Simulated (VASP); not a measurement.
MgO: single point with LDA

MgO:

```
Mg O
1.0
     2.10039    2.10039    0.00000
    -2.10039    2.10039    0.00000
     0.00000    2.10039    2.06760
Mg O
1 1
Direct
  0.00000 0.00000 0.00000
  0.50000 0.50000 0.00000
```

This cell differs from its parent crystal: in-plane strain +0.01, then relaxed in part.

| Item | Value |
| --- | --- |
| Program | VASP 6.6.1 |
| Task | single point |
| Functional | LDA |
| Potentials or basis | VASP PAW LDA potentials, release 64 (Mg_sv, O) |
| Cutoff | 600 eV |
| k mesh | 10 × 10 × 10 |
| Occupations | gaussian, width 0.01 eV |
| Spin | no spin polarisation |
| Dipole correction | no |
| Further INCAR settings | ALGO = Normal; EDIFF = 1e-06; NBANDS = 15 |

The pressure is -1.9 GPa. The band gap on the k mesh is 4.90 eV, direct.

Stress tensor (GPa, compression positive):
```
-3.12  0.00  0.00
 0.00 -3.12  0.00
 0.00  0.00  0.45
```

Levels at points of the mesh, in eV from the valence-band top:
| k point | band 5 | band 6 | band 7 | band 8 | band 9 | band 10 | band 11 | band 12 |
| --- | --- | --- | --- | --- | --- | --- | --- | --- |
| (0.00, 0.00, 0.00) | -17.12 | -0.03 | 0.00 | 0.00 | 4.90 | 15.59 | 15.59 | 15.76 |
| (0.50, 0.00, 0.00) | -15.68 | -4.81 | -0.73 | -0.69 | 7.87 | 12.67 | 16.06 | 16.43 |
| (0.50, 0.50, 0.00) | -15.46 | -4.25 | -1.43 | -1.34 | 8.96 | 10.02 | 13.06 | 18.90 |
| (0.00, 0.00, 0.50) | -15.42 | -4.19 | -1.46 | -1.46 | 8.79 | 9.99 | 13.27 | 18.87 |

Run time: 26 s on 1 thread of AMD EPYC 9R45 (Zen 5) (shared host), peak memory 0.11 GiB.

Caveat: the cell differs from its parent crystal (in-plane strain +0.01, then relaxed in part); the cutoff is under 1.25 times the usual one of these potentials, so pressure, stress and relaxed cells hold a basis-set (Pulay) error.

Checking the settings:

There is a fault in the input of the VASP run above. ENCUT = 600 eV leaves little margin over the default cutoff (ENMAX) of the Mg_sv potential. An incomplete basis shows most in the stress, where it acts as a false pressure (Pulay stress), and so also in a relaxed cell. The usual choice for stresses is about 1.3 times the largest ENMAX.

So the calculation was run again with this line in the INCAR, all else as before:

```
ENCUT = 650
```

|  | first run | second run |
| --- | --- | --- |
| pressure (GPa) | -1.93 | -2.32 |
| gap on the k mesh (eV) | 4.90 | 4.90 |

With the change the pressure falls by 0.39 GPa. As far as this setting goes, the second run's values are the better ones. The other settings and the input cell are as before, and weren't tested.

Both runs used VASP 6.6.1, the later one in a build with local bug fixes that don't change this comparison. The second took 18 s on one core of an Intel Xeon 6975P-C, on a shared host.

Launch command:

```sh
cat potpaw_LDA.64/Mg_sv/POTCAR potpaw_LDA.64/O/POTCAR > POTCAR
mpirun -np 1 vasp_std > vasp.out
```
